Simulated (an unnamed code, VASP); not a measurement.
# C: VASP beside the unnamed code, part 2 of 2

One calculation is typed for both programs; each brings its own data sets. How far apart do they land? The cell is taken from a series of runs on this material, whose earlier steps may have relaxed, scaled, displaced or heated it; both programs get it as it stands.

VASP 6.6.1 and the unnamed code.

So far: Starting point; VASP: zone-centre phonons, PBEsol, pair 1.

**3. The unnamed code: zone-centre phonons, PBEsol, pair 1**

Level of this step: the unnamed code beside VASP: Kohn-Sham DFT, plane waves, PBEsol (unnamed code).

The unnamed code runs on its PAW soft_1 files.

The same cell, functional, mesh and smearing now go to the unnamed code, which takes its cutoff from its data sets.

Input file input.yaml:

```yaml
crystal:
  lattice:
    - [2.4094759837, 0.0, 0.0]
    - [-1.2047379918, 2.1292524609, 0.0]
    - [0.0, 0.0, 23.8]
  atoms:
    - { symbol: C, position: [0.3338866852, 0.6677733703, 0.4201680672] }
    - { symbol: C, position: [0.6661133148, 0.3322266297, 0.4201680672] }
  periodic: [true, true, false]
kpoints:
  mp_grid: { grid: [24, 24, 1] }
hamiltonian:
  xc: pbesol
  pseudopotentials: { kind: paw, paw: { folder: soft_1 }, xc_functional: pbe }
scf:
  occupations: { method: methfessel_paxton, width: 0.2 }
output:
  eigenvalues: true
phonons:
  method: dfpt
```

On the command line:

```sh
> dft run input.yaml --threads 4 --pin off --max-ram 16384MiB --backend cpu --events-out ev --progress --plain --runs-dir out
```

Numbers of over 12 decimals in the logs are rounded to 6 here.

Log:

```text
Warning: crystal.symmetry: narrowed to the stabiliser of the run's FFT grids — unitary ops 8 → 4. A phonons.method: dfpt run fills in the rows of the dynamical matrix that it does not solve by its symmetry operations, which is exact only for operations that map its FFT grids onto themselves: filled in by any other, the frequencies could depend on the order in which like atoms are typed, or, by more than the grids' own error, on where the crystal sits among the grids' points. Excluded: 4 operations. The run can therefore solve more perturbations, solve them on more k-points, or both, and cost more. [rest of the remark cut]
Engine: dft, aarch64-unknown-linux-gnu
Pseudopotentials: kind: paw
Pseudopotential: C, paw, valence charge 4, recommended cutoff 420 eV (normal), soft_1/C.paw
Functional definition: PBEsol
  exchange = pbesol_x
[... 18 lines left out ...]
SCF iter   5: F=—  HF=-493.353942 eV  |F-HF|=—  |Δ(HF+E_count)|=   4.33e-5  S|Δr|=    0.00e0  Δρ=3.38e-5  dr2=7.20e-7  ethr=1.42e-6  ⟨swp⟩=3.0  Hψ=2226  notcnv=0
SCF iter   6: F=—  HF=-493.353943 eV  |F-HF|=—  |Δ(HF+E_count)|=   4.90e-7  S|Δr|=    0.00e0  Δρ=6.66e-6  dr2=3.19e-8  ethr=9.00e-9  ⟨swp⟩=3.2  Hψ=2354  notcnv=0
SCF iter   7: F=—  HF=-493.353943 eV  |F-HF|=—  |Δ(HF+E_count)|=   8.83e-9  S|Δr|=    0.00e0  Δρ=7.77e-7  dr2=4.85e-10  ethr=3.99e-10  ⟨swp⟩=3.0  Hψ=2213  notcnv=0
SCF iter   8: F=—  HF=-493.353943 eV  |F-HF|=—  |Δ(HF+E_count)|=  6.98e-11  S|Δr|=    0.00e0  Δρ=1.30e-7  dr2=1.51e-11  ethr=6.06e-12  ⟨swp⟩=2.8  Hψ=2233  notcnv=0
SCF iter   9: F=-493.353943 eV  HF=-493.353943 eV  |F-HF|=1.02e-12  |Δ(HF+E_count)|=  3.01e-12  S|Δr|=    0.00e0  Δρ=2.76e-8  dr2=5.10e-13  ethr=1.00e-12  ⟨swp⟩=12.0  Hψ=12153  notcnv=0
SCF 1 converged in 9 iterations: F = -493.353943 eV  dr2 = 5.10e-13
  greatest PAW one-centre occupation: 0.679 electrons in one spin orbital (limit 2), on the C atom at site 1 (counted from 0), in its partial waves of l = 0
DFPT response loops at Γ: preconditioner auto → none (partly filled bands, converged f_vac=0.823); β = 0.50; Broyden in place of MSR1
SCF converged after 9 iterations
Stability not checked: this state was not tested for a lower state beside it, because cold or Methfessel-Paxton smearing, or corrected tetrahedra, fill the levels in a way that the test cannot read (fill_not_monotonic; see scf.lower_state_search)
Free energy (F): -493.353943 eV
Harris-Foulkes:  -493.353943 eV  (|F-HF|=1.02e-12)
Internal energy: -493.353796 eV  (E = F + TS)
E sigma→0 (E₀):  -493.353906 eV
Entropy (-TS):   -0.000146 eV (-0.073 meV/atom)
Fermi energy:    -4.217364 eV
Step filling:    the computed levels leave a gap of 0.2026 eV = 1.0 smearing widths at the electron count; against every level under it full and every level over it empty, smearing changes F+E_penalty+E_count by +0.030 meV and its σ→0 estimate by +0.067 meV
--- Per-component energies (eV) ---
  E_band       = -107.959471
  E_kinetic    = 178.746849
  E_local      = -6290.311306  (includes V_loc(G=0)·N_el)
  E_nonlocal   = 47.445013
  E_hartree    = 3043.998711
  E_xc         = -93.560209
  E_vxc        = -115.666131  (∫ρ·V_xc dr)
  E_paw        = -192.639617  (= ΣΔE_a)
  E_vpaw       = -16.171361  (= ΣTr[D̂ρ^β])
  E_aug_tail   = 0.000029  (compensation charges beyond the density's cutoff)
  E_ewald      = 2812.924532
  E_core_change = 0.042201  (= ΣΔE_core)
  E_smearing   = -0.000146  (= −TS)
  E_closure    = -0.000000  (closes the sum)
  Σ components = -493.353943   (vs F -493.353943, Δ=0.00e0)
--- Band table (eV; the first three rows and the last of 157) ---
  k-point 0: bands = ["-24.0218", "-12.1387", "-7.3308", "-7.0754", "-0.9338 (-0.9341°)", "-0.1533 (-0.1727°)", "0.4925", "0.7681"]
  k-point 1: bands = ["-23.9808", "-12.0889", "-7.5075", "-7.1645", "-0.8781 (-0.8784°)", "-0.0964 (-0.1157°)", "0.5497", "0.8251"]
  k-point 2: bands = ["-23.8577", "-11.9398", "-8.0091", "-7.4138", "-0.7109 (-0.7112°)", "0.0742 (0.0551°)", "0.7213", "0.9963"]
  k-point 156: bands = ["-19.5280", "-14.8912", "-13.3822", "-6.9713", "-1.3496", "5.3049 (5.3048°)", "5.9562", "6.9265"]
  ° read free of the cell's end (the report's vacuum.weakly_bound_levels)
--- Phonons (Γ-DFPT): 3 representative perturbations + reference, on 157 of 576 k-points (Σ response iterations 12) ---
  ASR residual: 4.319e-5 → 0.000e0 eV/Å²; symmetrization residual: 1.686e-7 eV/Å²
  The last average, over the group as it would stand without the narrowing to the FFT grids, took up to 1.421e-14 eV/Å² of the zone centre's force constants
  ASR residual per site (eV/Å²): 4.32e-5 4.32e-5
  Γ frequencies (cm⁻¹): 0.00 0.00 0.00 874.50 1613.81 1631.18
  non-analytic LO–TO correction: not included (Born effective charges unavailable; polar crystals: no LO–TO splitting at Γ)
```

Run time: 14 s. Hardware: 4 threads of Arm Neoverse V1, shared host; peak memory 0.7 GiB.

**4. Comparison**

Known differences besides the potentials themselves: the unnamed code cuts the interaction across the vacuum, VASP repeats the sheet with a dipole correction (LDIPOL); the cutoff is 420 eV in the unnamed code and 600 eV in VASP; the unnamed code makes its cores anew for this functional, VASP keeps those of its PBE data sets. Total energies have different zeros and are not compared.

The two programs side by side:

```csv
quantity,unnamed code,VASP,difference
optical mode 1 (cm⁻¹),874.5,872.2,+0.26 %
optical mode 2 (cm⁻¹),1613.8,1615.2,-0.09 %
optical mode 3 (cm⁻¹),1631.2,1632.4,-0.08 %
```

Modes are paired by rising frequency, not by their patterns, so a pair may set unlike modes beside each other; they are those without the splitting of longitudinal modes. Where the cell holds vacuum, a pressure given here is an average over it and none of the material.

**5. The unnamed code: zone-centre phonons, PBEsol, pair 2**

Second derivatives magnify differences that forces hide, and they need a tight electronic threshold.

The cell is taken from a series of runs on this material, whose earlier steps may have relaxed, scaled, displaced or heated it; both programs get it as it stands.

input.yaml, the sections that differ from step 3:

```yaml
crystal:
  lattice:
    - [2.458648963, 0.0, 0.0]
    - [-1.2293244815, 2.0866674117, 0.0]
    - [0.0, 0.0, 23.8]
  atoms:
    - { symbol: C, position: [0.3327405224, 0.6654810448, 0.4201680672] }
    - { symbol: C, position: [0.6672594776, 0.3345189552, 0.4201680672] }
  periodic: [true, true, false]
# kpoints, hamiltonian, scf, output, phonons: as in step 3
```

Log:

```text
[...]
Crystal: 2 atoms, lattice volume = 122.103 Å³
Basis set: ecut = 420 eV, 2317 PW (Γ), exchange–correlation on 36×36×320 points (8 copies of the dense FFT grid, shifted against one another)
Bands: 8, of which v1, the nominal top of the filled ones, is band 4 counted from 1 (3 counted from 0)
Symmetry: 8 space group operations
[...]
Entropy (-TS):   -0.000142 eV (-0.071 meV/atom)
Fermi energy:    -4.217356 eV
[...]
--- Band table (eV; the first three rows and the last of 157) ---
[...]
° read free of the cell's end (the report's vacuum.weakly_bound_levels)
[...]
ASR residual: 2.978e-5 → 0.000e0 eV/Å²; symmetrization residual: 3.659e-7 eV/Å²
[...]
ASR residual per site (eV/Å²): 2.98e-5 2.98e-5
  Γ frequencies (cm⁻¹): 0.00 0.00 0.00 874.48 1604.06 1640.82
[...]
[key lines of the parts left out:]
SCF converged after 9 iterations
Free energy (F): -493.354017 eV
```

Elapsed: 17 s, on 4 threads of Arm Neoverse V1, shared host; peak memory 0.7 GiB.

**6. VASP: zone-centre phonons, PBEsol, pair 2**

The same cell, functional, mesh and smearing now go to VASP, with its own data sets.

Input file INCAR:

```
SYSTEM = C
PREC = Accurate
ENCUT = 600
EDIFF = 1E-08
NELM = 120
ISMEAR = 1
SIGMA = 0.2
LREAL = .FALSE.
ALGO = Normal
GGA = PS
NBANDS = 10
LORBIT = 11
LWAVE = .FALSE.
LCHARG = .FALSE.
ISIF = 2
LDIPOL = .TRUE.
IDIPOL = 3
DIPOL = 0.5 0.5 0.42
LVHAR = .TRUE.
IBRION = 8
LASPH = .TRUE.
GGA_COMPAT = .FALSE.
EFERMI = MIDGAP
NELMDL = -8
KPAR = 2
```

Input file POSCAR:

```
C
1.0
    2.4586489630      0.0000000000      0.0000000000
   -1.2293244815      2.0866674117      0.0000000000
    0.0000000000      0.0000000000     23.8000000000
C
2
Direct
    0.3327405224      0.6654810448      0.4201680672
    0.6672594776      0.3345189552      0.4201680672
```

Input file KPOINTS:

```
Automatic mesh
0
Gamma
24 24 1
0 0 0
```

PAW data sets: C (PBE family, release 64).

On the command line:

```sh
> mpirun -np 2 vasp_std
```

Log:

```text
[banner, memory and clock lines left out]
running    2 mpi-ranks, on    1 nodes
[...]
[... a notice as in an earlier step ...]

 LDA part: xc-table for (Slater+PW92), standard interpolation
 POSCAR, INCAR and KPOINTS ok, starting setup
[...]
entering main loop
       N       E                     dE             d eps       ncg     rms          rms(c)
DAV:   1     0.675849816542E+02    0.67585E+02   -0.33695E+03  3148   0.634E+02
DAV:   2    -0.143891331690E+02   -0.81974E+02   -0.66409E+02  4468   0.122E+02
DAV:   3    -0.206110313501E+02   -0.62219E+01   -0.62169E+01  4392   0.490E+01
DAV:   4    -0.206752187340E+02   -0.64187E-01   -0.64181E-01  4986   0.562E+00
[...]
DAV:  23    -0.192612899440E+02   -0.10632E-06   -0.37867E-10  4210   0.120E-04    0.102E-04
DAV:  24    -0.192612900555E+02   -0.11146E-06   -0.12299E-09  3616   0.141E-04    0.182E-05
DAV:  25    -0.192612900596E+02   -0.40782E-08   -0.14562E-11  4220   0.226E-05
   1 F= -.19261290E+02 E0= -.19261243E+02  d E =-.140915E-03
[...]
RMM:   9    -0.119878348279E+00    0.19647E-05   -0.13135E-08  6233   0.366E-04    0.284E-05
RMM:  10    -0.119878378053E+00   -0.29774E-07   -0.34385E-08  6785   0.151E-04    0.139E-05
RMM:  11    -0.119878375791E+00    0.22619E-08   -0.47730E-09  7039   0.118E-04    0.136E-05
 first order change of Fermi-energy   0.85407E-01
 force on displaced ion       1 direction 2 :  -0.000 -59.539   0.000
 Linear response progress:
  Degree of freedom:   3/  3
       N       E                     dE             d eps       ncg     rms          rms(c)
RMM:   1    -0.142326856686E+00   -0.14233E+00    0.14407E-02  7214   0.175E+00
RMM:   2    -0.142095408103E+00    0.23145E-03   -0.15357E-03  6088   0.259E-01    0.177E-01
RMM:   3    -0.141879760385E+00    0.21565E-03   -0.10538E-04  5286   0.767E-02    0.102E-01
RMM:   4    -0.142078830043E+00   -0.19907E-03   -0.15092E-04  6492   0.842E-02    0.857E-03
[...]
RMM:  18    -0.142399000758E+00   -0.17418E-06    0.10226E-07  6547   0.708E-05    0.208E-07
RMM:  19    -0.142399015860E+00   -0.15102E-07    0.52612E-08  6712   0.616E-05    0.132E-07
RMM:  20    -0.142399022715E+00   -0.68551E-08    0.55831E-08  6577   0.614E-05    0.215E-07
 first order change of Fermi-energy   0.11557E+00
 force on displaced ion       1 direction 3 :  -0.000   0.002 -16.801
 Linear response finished
```

Hardware: 2 MPI ranks of AMD EPYC 9R45 (Zen 5), shared host.

OUTCAR, selected parts (step 6):

```text
  Total        0.5566515      2.4576658     -0.0367322      0.0000000      0.0000000      0.0000000
  in kB        7.3041090     32.2482897     -0.4819822      0.0000000      0.0000000      0.0000000
  external PRESSURE =      13.0234722 kB  Pullay stress =       0.0000000 kB

 POSITION                                       TOTAL-FORCE (eV/Angst)
 -----------------------------------------------------------------------------------
      0.00000      1.38864     10.00000         0.000000     -0.004317      0.000000
      1.22932      0.69803     10.00000        -0.000000      0.004317     -0.000000
 -----------------------------------------------------------------------------------
    total drift:                                0.000000      0.000000      0.000005

[... 1 part as in an earlier step ...]

[... 1 further part left out ...]
```

**7. Side by side**

Both answers:

```
             quantity  unnamed   VASP  difference
optical mode 1 (cm⁻¹)   874.5   872.2     +0.26 %
optical mode 2 (cm⁻¹)  1604.1  1605.8     -0.11 %
optical mode 3 (cm⁻¹)  1640.8  1641.9     -0.07 %
```

Modes are paired by rising frequency, not by their patterns, so a pair may set unlike modes beside each other; they are those without the splitting of longitudinal modes. Where the cell holds vacuum, a pressure given here is an average over it and none of the material.

**8. The unnamed code: zone-centre phonons, PBEsol, pair 3**

Second derivatives magnify differences that forces hide, and they need a tight electronic threshold.

The cell is taken from a series of runs on this material, whose earlier steps may have relaxed, scaled, displaced or heated it; both programs get it as it stands.

input.yaml, the sections that differ from step 5:

```yaml
crystal:
  lattice:
    - [2.4340624733, 0.0, 0.0]
    - [-1.2170312366, 2.1292524609, 0.0]
    - [0.0, 0.0, 23.8]
  atoms:
    - { symbol: C, position: [0.3335901444, 0.6671802888, 0.4201680672] }
    - { symbol: C, position: [0.6664098556, 0.3328197112, 0.4201680672] }
  periodic: [true, true, false]
# kpoints, hamiltonian, scf, output, phonons: as in step 5
```

On the command line:

```sh
> dft run input.yaml --threads 4 --pin off --max-ram 16384MiB --backend cpu --events-out ev --progress --plain --runs-dir out
```

Log:

```text
[...]
Crystal: 2 atoms, lattice volume = 123.349 Å³
Basis set: ecut = 420 eV, 2329 PW (Γ), exchange–correlation on 36×36×320 points (8 copies of the dense FFT grid, shifted against one another)
Bands: 8, of which v1, the nominal top of the filled ones, is band 4 counted from 1 (3 counted from 0)
Symmetry: 8 space group operations
[...]
Entropy (-TS):   -0.000318 eV (-0.159 meV/atom)
Fermi energy:    -4.262461 eV
[...]
--- Band table (eV; the first three rows and the last of 157) ---
[...]
° read free of the cell's end (the report's vacuum.weakly_bound_levels)
[...]
ASR residual: 1.012e-4 → 0.000e0 eV/Å²; symmetrization residual: 7.221e-8 eV/Å²
[...]
ASR residual per site (eV/Å²): 1.01e-4 1.01e-4
  Γ frequencies (cm⁻¹): 0.00 0.00 0.00 876.30 1580.18 1591.52
[...]
[key lines of the parts left out:]
SCF converged after 8 iterations
Free energy (F): -493.372059 eV
```

It took 15 s on 4 threads of Arm Neoverse V1, shared host; peak memory 0.7 GiB.

**9. VASP: zone-centre phonons, PBEsol, pair 3**

The same cell, functional, mesh and smearing now go to VASP, with its own data sets.

INCAR is that of step 6.

Input file POSCAR:

```
C
1.0
    2.4340624733      0.0000000000      0.0000000000
   -1.2170312366      2.1292524609      0.0000000000
    0.0000000000      0.0000000000     23.8000000000
C
2
Direct
    0.3335901444      0.6671802888      0.4201680672
    0.6664098556      0.3328197112      0.4201680672
```

KPOINTS is that of step 6.

On the command line:

```sh
> mpirun -np 2 vasp_std
```

Log:

```text
[... set-up lines as in an earlier step ...]
 entering main loop
       N       E                     dE             d eps       ncg     rms          rms(c)
DAV:   1     0.662680775067E+02    0.66268E+02   -0.33966E+03  3164   0.637E+02
DAV:   2    -0.146158225084E+02   -0.80884E+02   -0.65800E+02  4536   0.120E+02
DAV:   3    -0.205741170228E+02   -0.59583E+01   -0.59462E+01  4448   0.480E+01
DAV:   4    -0.206302423684E+02   -0.56125E-01   -0.56116E-01  5090   0.526E+00
[...]
DAV:  23    -0.192806929731E+02   -0.12156E-06   -0.57492E-10  4050   0.120E-04    0.323E-05
DAV:  24    -0.192806930293E+02   -0.56201E-07   -0.48561E-10  3482   0.941E-05    0.133E-05
DAV:  25    -0.192806930350E+02   -0.57044E-08   -0.20359E-11  4042   0.262E-05
   1 F= -.19280693E+02 E0= -.19280587E+02  d E =-.317622E-03
 Linear response reoptimize wavefunctions to high precision
DAV:   1    -0.192806930372E+02   -0.22552E-08   -0.29493E-13  3328   0.214E-05
DAV:   2    -0.192806930372E+02   -0.56843E-11    0.95380E-12  5024   0.691E-07
 Linear response DOF=           3
 Linear response progress:
[...]
RMM:  12    -0.119096319603E+00   -0.56711E-07   -0.17725E-08  7029   0.847E-05    0.520E-06
RMM:  13    -0.119096296301E+00    0.23303E-07    0.35472E-08  7070   0.854E-05    0.164E-06
RMM:  14    -0.119096298184E+00   -0.18836E-08    0.43352E-08  7096   0.791E-05    0.123E-06
 first order change of Fermi-energy  -0.45120E-01
 force on displaced ion       1 direction 2 :  -0.000 -55.289   0.000
 Linear response progress:
  Degree of freedom:   3/  3
       N       E                     dE             d eps       ncg     rms          rms(c)
RMM:   1    -0.141669506872E+00   -0.14167E+00    0.13295E-02  7196   0.175E+00
RMM:   2    -0.141441151347E+00    0.22836E-03   -0.15067E-03  6115   0.257E-01    0.174E-01
RMM:   3    -0.141234395656E+00    0.20676E-03   -0.10068E-04  5289   0.746E-02    0.101E-01
RMM:   4    -0.141431022865E+00   -0.19663E-03   -0.14837E-04  6486   0.824E-02    0.857E-03
[...]
RMM:  18    -0.141747529388E+00   -0.17203E-06   -0.10230E-08  6573   0.818E-05    0.178E-07
RMM:  19    -0.141747539555E+00   -0.10167E-07   -0.77467E-09  6728   0.715E-05    0.122E-07
RMM:  20    -0.141747546988E+00   -0.74324E-08    0.34546E-08  6524   0.716E-05    0.195E-07
 first order change of Fermi-energy   0.11455E+00
 force on displaced ion       1 direction 3 :  -0.000  -0.000 -16.868
 Linear response finished
```

From OUTCAR (step 9):

```text
  Total        1.2473830      0.3018102     -0.0363007      0.0000000      0.0000000      0.0000000
  in kB       16.2022210      3.9202042     -0.4715084      0.0000000      0.0000000      0.0000000
  external PRESSURE =       6.5503056 kB  Pullay stress =       0.0000000 kB

 POSITION                                       TOTAL-FORCE (eV/Angst)
 -----------------------------------------------------------------------------------
      0.00000      1.42060     10.00000         0.000000      0.002325      0.000000
      1.21703      0.70866     10.00000        -0.000000     -0.002325      0.000000
 -----------------------------------------------------------------------------------
    total drift:                                0.000000      0.000000      0.000004

[... 1 part as in an earlier step ...]

[... 1 further part left out ...]
```

**10. Side by side**

Both answers:

```
             quantity  unnamed   VASP  difference
optical mode 1 (cm⁻¹)   876.3   874.0     +0.27 %
optical mode 2 (cm⁻¹)  1580.2  1582.3     -0.13 %
optical mode 3 (cm⁻¹)  1591.5  1594.4     -0.18 %
```

Modes are paired by rising frequency, not by their patterns, so a pair may set unlike modes beside each other; they are those without the splitting of longitudinal modes. Where the cell holds vacuum, a pressure given here is an average over it and none of the material.

**11. Outcome**

* r.m.s. difference of the optical zone-centre modes, each program's sorted by frequency (zone-centre phonons, PBEsol, pair 1): 1.7 cm⁻¹
* r.m.s. difference of the optical zone-centre modes, each program's sorted by frequency (zone-centre phonons, PBEsol, pair 2): 1.8 cm⁻¹
* r.m.s. difference of the optical zone-centre modes, each program's sorted by frequency (zone-centre phonons, PBEsol, pair 3): 2.4 cm⁻¹

What this shows: The r.m.s. difference of the optical zone-centre modes, each program's sorted by frequency is 1.7 cm⁻¹ (zone-centre phonons, PBEsol, pair 1). 1 further pair of this series is not shown here. Such differences can come from data sets, numerical settings and the points named under the comparisons, not from the functional's error against experiment.

**Rerun: the dipole correction in a response run**

The input of VASP's phonon run in step 6 combines linear response (IBRION = 8) with the dipole correction (LDIPOL). VASP doesn't warn of that, but in this version the combination can spoil the modes that move atoms along the normal.

The rerun leaves the dipole correction out. Changes to INCAR:

```diff
-LDIPOL = .TRUE.
-IDIPOL = 3
-DIPOL = 0.5 0.5 0.42
-LVHAR = .TRUE.
-KPAR = 2
+KPAR = 4
```

KPAR shares the k points among the ranks. The runs side by side:

| run | LDIPOL |
| --- | --- |
| first run | on |
| rerun | off |
| finite displacements | on |

The modes in cm⁻¹, with imaginary ones negative and each column sorted, so that a row need not be the same vibration throughout:

| no. | first run | rerun | finite displacements | unnamed code, unchanged |
| --- | --- | --- | --- | --- |
| 1 | 0.0 | 0.0 | 0.0 | 0.0 |
| 2 | 0.0 | 0.0 | 0.0 | 0.0 |
| 3 | 0.0 | 0.0 | 0.0 | 0.0 |
| 4 | 872.2 | 872.2 | 872.3 | 874.5 |
| 5 | 1605.8 | 1605.8 | 1609.6 | 1604.1 |
| 6 | 1641.9 | 1641.9 | 1643.2 | 1640.8 |

Finite displacements (IBRION = 6) are an independent check, and do work with the dipole correction. Row by row, the rerun and that check differ by at most 3.9 cm⁻¹. Differences are taken before rounding. The first run was on 2 MPI ranks of AMD EPYC 9R45 (Zen 5), shared host. The new runs used another build of VASP 6.6.1, on 4 MPI ranks of AMD EPYC (Zen 3) in a virtual machine, shared host.

Other runs of this study shared this setting, and were rerun too (modes are numbered from the lowest):

| run | quantity | first | rerun |
| --- | --- | --- | --- |
| PBEsol phonon run, first cell vector 2.409 Å | mode 4 (cm⁻¹) | 872.2 | 872.2 |
|  | mode 5 (cm⁻¹) | 1615.2 | 1615.2 |
| PBEsol phonon run, first cell vector 2.434 Å (step 9) | mode 4 (cm⁻¹) | 874.0 | 874.0 |
|  | mode 5 (cm⁻¹) | 1582.3 | 1582.3 |

Row by row, the first run and the rerun differ by at most 0.1 cm⁻¹. Row by row, the rerun and the unnamed code differ by at most 2.3 cm⁻¹. The other numbers above are still those of the first settings.

[Lines on the potential files, build, host, timing and source positions are cut from VASP's logs without a mark.]

[Logs are printed without paths, hosts, clocks, repeated set-up lines and the standing remarks that a program may print on its own settings, such as how far it seeks lower states.]

[Hosts, paths, dates, database ids (printed as entryN), source tags and the programs' standing remarks are cut or masked in the printed files.]

[VASP runs that did not converge can be left out without a line of their own.]
